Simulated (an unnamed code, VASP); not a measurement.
# Hf2NF2 in two plane-wave programs, part 2 of 3

Wanted: the spread between two codes on one cell, functional and k mesh. The cell is taken from a series of runs on this material, whose earlier steps may have relaxed, scaled, displaced or heated it; both programs get it as it stands.

VASP 6.6.1 and the unnamed code.

So far: Set-up; VASP: zone-centre phonons, PBEsol.

## 2. VASP: zone-centre phonons, PBEsol (continued)

Level of this step: PBEsol; plane waves and PAW (N, Hf_pv, F) (VASP).

Parts of OUTCAR (step 2):

```text
ion  position               nearest neighbor table
   1  0.000  0.000  0.301-   3 2.18   2 2.18   3 2.18   2 2.18   3 2.18   2 2.18
   2  0.333  0.667  0.336-   1 2.18   1 2.18   1 2.18   4 2.28   4 2.28   4 2.28   3 2.94   3 2.94
                             3 2.94
   3  0.667  0.333  0.267-   1 2.18   1 2.18   1 2.18   5 2.28   5 2.28   5 2.28   2 2.94   2 2.94
                             2 2.94
   4  0.667  0.333  0.376-   2 2.28   2 2.28   2 2.28
   5  0.333  0.667  0.227-   3 2.28   3 2.28   3 2.28

  LATTYP: Found a hexagonal cell.
 ALAT       =     3.2203239540
 C/A-ratio  =    10.3095217979

 Subroutine GETGRP returns: Found 12 space group operations
 (whereof  6 operations were pure point group operations)

The static configuration has the point symmetry C_3v.
 The point group associated with its full space group is D_3d.

 Found     19 irreducible k-points:

   k-points           NKPTS =     19   k-points in BZ     NKDIM =     19   number of bands    NBANDS=     25

   dimension x,y,z NGX =    28 NGY =   28 NGZ =  270
   dimension x,y,z NGXF=    56 NGYF=   56 NGZF=  540

   ENCUT  =  600.0 eV  44.10 Ry    6.64 a.u.   6.43  6.43 66.31*2*pi/ulx,y,z

   NELECT =      39.0000    total number of electrons

 k-points in reciprocal lattice and weights: Automatic mesh
   0.00000000  0.00000000  0.00000000       0.007
   0.08333333  0.00000000  0.00000000       0.042
   0.16666667  0.00000000  0.00000000       0.042
   0.25000000  0.00000000  0.00000000       0.042
   0.33333333  0.00000000  0.00000000       0.042
   0.41666667  0.00000000  0.00000000       0.042
   0.50000000  0.00000000  0.00000000       0.021
   0.08333333  0.08333333  0.00000000       0.042
   0.16666667  0.08333333  0.00000000       0.083
[...]
0.33333333  0.25000000  0.00000000       0.083
   0.33333333  0.33333333  0.00000000       0.014

 dipolmoment           0.000000      0.000000     -0.000001 electrons x Angstroem

 average (electrostatic) potential at core
       1 -71.9286       2 -44.1972       3 -44.1972       4 -83.7710       5 -83.7710

  Total       -0.9103904     -0.9103904     -0.8876098      0.0000000      0.0000000      0.0000000
  in kB       -4.8918191     -4.8918191     -4.7694119      0.0000000      0.0000000      0.0000000
  external PRESSURE =      -4.8510167 kB  Pullay stress =       0.0000000 kB

  energy-cutoff  :      600.00
  volume of cell :      298.17
      direct lattice vectors                 reciprocal lattice vectors
     3.220323954  0.000000000  0.000000000     0.310527765  0.179283289  0.000000000
    -1.610161977  2.788882353  0.000000000     0.000000000  0.358566577  0.000000000
     0.000000000  0.000000000 33.200000000     0.000000000  0.000000000  0.030120482

 POSITION                                       TOTAL-FORCE (eV/Angst)
 -----------------------------------------------------------------------------------
      0.00000      0.00000     10.00000        -0.000000      0.000000      0.000000
     -0.00000      1.85925     11.13981        -0.000000     -0.000000     -0.008105
      1.61016      0.92963      8.86019        -0.000000      0.000000      0.008105
      1.61016      0.92963     12.46683         0.000000     -0.000000     -0.148701
     -0.00000      1.85925      7.53317        -0.000000      0.000000      0.148701
 -----------------------------------------------------------------------------------
    total drift:                                0.000000      0.000000      0.000006

 Eigenvectors and eigenvalues of the dynamical matrix
 ----------------------------------------------------

   1 f  =   19.560952 THz   122.905086 2PiTHz  652.483126 cm-1    80.897561 meV
             X         Y         Z           dx          dy          dz
      0.000000  0.000000 10.000000    -0.000004   -0.981634   -0.000000
     -0.000000  1.859255 11.139808     0.000001    0.134619    0.000000
      1.610162  0.929627  8.860192     0.000001    0.134619   -0.000000
      1.610162  0.929627 12.466826     0.000000    0.008695    0.000000
     -0.000000  1.859255  7.533174     0.000000    0.008695   -0.000000

   2 f  =   19.560952 THz   122.905086 2PiTHz  652.483126 cm-1    80.897561 meV
             X         Y         Z           dx          dy          dz
      0.000000  0.000000 10.000000     0.981634   -0.000004    0.000000
     -0.000000  1.859255 11.139808    -0.134619    0.000001   -0.000000
      1.610162  0.929627  8.860192    -0.134619    0.000001   -0.000000
      1.610162  0.929627 12.466826    -0.008695    0.000000    0.000000
     -0.000000  1.859255  7.533174    -0.008695    0.000000   -0.000000

   3 f  =   14.851998 THz    93.317854 2PiTHz  495.409319 cm-1    61.422900 meV
             X         Y         Z           dx          dy          dz
      0.000000  0.000000 10.000000    -0.000000    0.000000   -0.656577
     -0.000000  1.859255 11.139808     0.000000   -0.000000    0.138219
      1.610162  0.929627  8.860192     0.000000   -0.000000    0.138219
      1.610162  0.929627 12.466826    -0.000000    0.000000    0.515120
     -0.000000  1.859255  7.533174    -0.000000    0.000000    0.515120

   4 f  =   12.072716 THz    75.855111 2PiTHz  402.702454 cm-1    49.928718 meV
             X         Y         Z           dx          dy          dz
      0.000000  0.000000 10.000000     0.000000   -0.000000   -0.000000
     -0.000000  1.859255 11.139808     0.000000   -0.000000   -0.270561
      1.610162  0.929627  8.860192     0.000000   -0.000000    0.270561
      1.610162  0.929627 12.466826    -0.000000    0.000000    0.653297
     -0.000000  1.859255  7.533174    -0.000000    0.000000   -0.653297

   5 f  =   10.432982 THz    65.552361 2PiTHz  348.006828 cm-1    43.147328 meV
             X         Y         Z           dx          dy          dz
      0.000000  0.000000 10.000000     0.000000   -0.000000    0.459581
     -0.000000  1.859255 11.139808     0.000000   -0.000000   -0.468218
      1.610162  0.929627  8.860192     0.000000    0.000000   -0.468218
      1.610162  0.929627 12.466826    -0.000000    0.000000    0.418527
     -0.000000  1.859255  7.533174    -0.000000   -0.000000    0.418527

   6 f  =    7.020994 THz    44.114209 2PiTHz  234.195167 cm-1    29.036487 meV
             X         Y         Z           dx          dy          dz
      0.000000  0.000000 10.000000    -0.000001   -0.046766   -0.000000
     -0.000000  1.859255 11.139808    -0.000004   -0.213988    0.000000
      1.610162  0.929627  8.860192    -0.000004   -0.213988   -0.000000
      1.610162  0.929627 12.466826     0.000012    0.673139    0.000000
     -0.000000  1.859255  7.533174     0.000012    0.673139   -0.000000

   7 f  =    7.020994 THz    44.114209 2PiTHz  234.195167 cm-1    29.036487 meV
             X         Y         Z           dx          dy          dz
      0.000000  0.000000 10.000000     0.046766   -0.000001   -0.000000
     -0.000000  1.859255 11.139808     0.213988   -0.000004    0.000000
      1.610162  0.929627  8.860192     0.213988   -0.000004   -0.000000
      1.610162  0.929627 12.466826    -0.673139    0.000012   -0.000000
     -0.000000  1.859255  7.533174    -0.673139    0.000012   -0.000000

   8 f  =    6.841253 THz    42.984858 2PiTHz  228.199626 cm-1    28.293135 meV
             X         Y         Z           dx          dy          dz
      0.000000  0.000000 10.000000    -0.000000   -0.000000    0.000000
     -0.000000  1.859255 11.139808    -0.000002   -0.210892    0.000000
      1.610162  0.929627  8.860192     0.000002    0.210892   -0.000000
      1.610162  0.929627 12.466826     0.000006    0.674925    0.000000
     -0.000000  1.859255  7.533174    -0.000006   -0.674925   -0.000000

   9 f  =    6.841253 THz    42.984858 2PiTHz  228.199626 cm-1    28.293135 meV
             X         Y         Z           dx          dy          dz
      0.000000  0.000000 10.000000     0.000000    0.000000   -0.000000
     -0.000000  1.859255 11.139808     0.210892   -0.000002   -0.000000
      1.610162  0.929627  8.860192    -0.210892    0.000002    0.000000
      1.610162  0.929627 12.466826    -0.674925    0.000006    0.000000
     -0.000000  1.859255  7.533174     0.674925   -0.000006    0.000000

  10 f  =    5.526847 THz    34.726202 2PiTHz  184.355763 cm-1    22.857191 meV
             X         Y         Z           dx          dy          dz
      0.000000  0.000000 10.000000     0.000000   -0.000000    0.000000
     -0.000000  1.859255 11.139808     0.000000   -0.000000   -0.653297
      1.610162  0.929627  8.860192     0.000000    0.000000    0.653297
      1.610162  0.929627 12.466826     0.000000    0.000000   -0.270561
     -0.000000  1.859255  7.533174    -0.000000   -0.000000    0.270561

  11 f  =    3.813039 THz    23.958031 2PiTHz  127.189290 cm-1    15.769455 meV
             X         Y         Z           dx          dy          dz
      0.000000  0.000000 10.000000     0.000000   -0.000000   -0.000000
     -0.000000  1.859255 11.139808    -0.000004   -0.674925    0.000000
      1.610162  0.929627  8.860192     0.000004    0.674925   -0.000000
      1.610162  0.929627 12.466826    -0.000001   -0.210892    0.000000
     -0.000000  1.859255  7.533174     0.000001    0.210892   -0.000000

  12 f  =    3.813039 THz    23.958031 2PiTHz  127.189290 cm-1    15.769455 meV
             X         Y         Z           dx          dy          dz
      0.000000  0.000000 10.000000    -0.000000   -0.000000    0.000000
     -0.000000  1.859255 11.139808    -0.674925    0.000004   -0.000000
      1.610162  0.929627  8.860192     0.674925   -0.000004   -0.000000
      1.610162  0.929627 12.466826    -0.210892    0.000001   -0.000000
     -0.000000  1.859255  7.533174     0.210892   -0.000001   -0.000000

  13 f/i=    0.008609 THz     0.054093 2PiTHz    0.287172 cm-1     0.035605 meV
             X         Y         Z           dx          dy          dz
      0.000000  0.000000 10.000000    -0.033093    0.181971   -0.000000
     -0.000000  1.859255 11.139808    -0.118154    0.649713   -0.000000
      1.610162  0.929627  8.860192    -0.118154    0.649713   -0.000000
      1.610162  0.929627 12.466826    -0.038710    0.212862   -0.000000
     -0.000000  1.859255  7.533174    -0.038710    0.212862    0.000000

  14 f/i=    0.008609 THz     0.054093 2PiTHz    0.287172 cm-1     0.035605 meV
             X         Y         Z           dx          dy          dz
      0.000000  0.000000 10.000000    -0.181971   -0.033093    0.000000
     -0.000000  1.859255 11.139808    -0.649713   -0.118154    0.000000
      1.610162  0.929627  8.860192    -0.649713   -0.118154    0.000000
      1.610162  0.929627 12.466826    -0.212862   -0.038710    0.000000
     -0.000000  1.859255  7.533174    -0.212862   -0.038710    0.000000

  15 f/i=    6.271150 THz    39.402797 2PiTHz  209.183045 cm-1    25.935380 meV
             X         Y         Z           dx          dy          dz
      0.000000  0.000000 10.000000    -0.000000   -0.000000   -0.598074
     -0.000000  1.859255 11.139808    -0.000000    0.000000   -0.511534
      1.610162  0.929627  8.860192    -0.000000   -0.000000   -0.511534
      1.610162  0.929627 12.466826    -0.000000    0.000000   -0.243898
     -0.000000  1.859255  7.533174    -0.000000   -0.000000   -0.243898

 ELASTIC MODULI CONTR FROM IONIC RELAXATION (kBar)
 Direction    XX          YY          ZZ          XY          YZ          ZX
 --------------------------------------------------------------------------------
 XX        -243.8861   -118.6822   -332.6264      0.0000    127.9337     -0.0000
 YY        -118.6822   -243.8861   -332.6264     -0.0000   -127.9337      0.0000
 ZZ        -332.6264   -332.6264   -611.2717      0.0000     -0.0000     -0.0000
 XY           0.0000     -0.0000      0.0000    -62.6020     -0.0000    129.2416
 YZ         127.9337   -127.9337     -0.0000     -0.0000   -268.0927      0.0000
 ZX          -0.0000      0.0000     -0.0000    129.2416      0.0000   -275.9232
 --------------------------------------------------------------------------------

 vacuum level on the upper side and lower side of the slab         2.051         2.051
```

This run has no spin polarisation. Its electron count is odd, so without a moment it is a metal by construction. Energies printed during the response cycles are not total energies of the cell. Harder data sets than Hf_pv exist (the GW ones), and pressures, volumes and forces can shift noticeably with them. The PAW data sets were made with PBE, which is usual practice but a small mismatch for other functionals.

## Correction: the dipole correction in a response run

The input of VASP's phonon run of Hf2NF2 at PBEsol with N + Hf_pv + F combines linear response (IBRION = 8) with the dipole correction (LDIPOL). VASP doesn't warn of that, but in this version the combination can spoil the modes that move atoms along the normal. The modes show it: a free slab can be moved in any direction at no cost, so three of them must be zero, yet only two lie within 10 cm⁻¹ of zero.

The rerun leaves the dipole correction out. Changes to INCAR:

```diff
-LDIPOL = .TRUE.
-IDIPOL = 3
-DIPOL = 0.5 0.5 0.301
-LVHAR = .TRUE.
-KPAR = 2
+KPAR = 8
```

KPAR shares the k points among the ranks. The runs side by side:

| run | LDIPOL |
| --- | --- |
| first run | on |
| rerun | off |
| finite displacements | on |

The modes in cm⁻¹, with imaginary ones negative and each column sorted, so that a row need not be the same vibration throughout:

| no. | first run | rerun | finite displacements |
| --- | --- | --- | --- |
| 1 | -209.2 | -0.3 | -0.1 |
| 2 | -0.3 | -0.3 | -0.1 |
| 3 | -0.3 | -0.1 | 0.0 |
| 4 | 127.2 | 127.2 | 127.4 |
| 5 | 127.2 | 127.2 | 127.4 |
| 6 | 184.4 | 182.9 | 182.5 |
| 7 | 228.2 | 228.2 | 228.9 |
| 8 | 228.2 | 228.2 | 228.9 |
| 9 | 234.2 | 234.2 | 234.6 |
| 10 | 234.2 | 234.2 | 234.6 |
| 11 | 348.0 | 386.2 | 385.8 |
| 12 | 402.7 | 401.4 | 401.9 |
| 13 | 495.4 | 500.2 | 500.6 |
| 14 | 652.5 | 652.5 | 652.4 |
| 15 | 652.5 | 652.5 | 652.4 |

Finite displacements (IBRION = 6) are an independent check, and do work with the dipole correction. Row by row, the rerun and that check differ by at most 0.7 cm⁻¹. The first run was on 2 MPI ranks of Intel Xeon 6975P-C (Granite Rapids), shared host. The new runs used another build of VASP 6.6.1, on 8 MPI ranks of AMD EPYC (Zen 4) in a virtual machine, shared host.

Row by row, the first run and the rerun differ most at no. 1 (-209.2 against -0.3 cm⁻¹) and no. 11 (348.0 against 386.2 cm⁻¹). These values supersede the first ones. Other numbers and conclusions that rest on the first run may be off too.

(Part 2 of 3 ends here.)

[Lines on the potential files, build, host, timing and source positions are cut from VASP's logs without a mark.]

[Logs are printed without paths, hosts, clocks, repeated set-up lines and the standing remarks that a program may print on its own settings, such as how far it seeks lower states.]

[Hosts, paths, dates, database ids (printed as entryN), source tags and the programs' standing remarks are cut or masked in the printed files.]

[VASP runs that did not converge can be left out without a line of their own.]
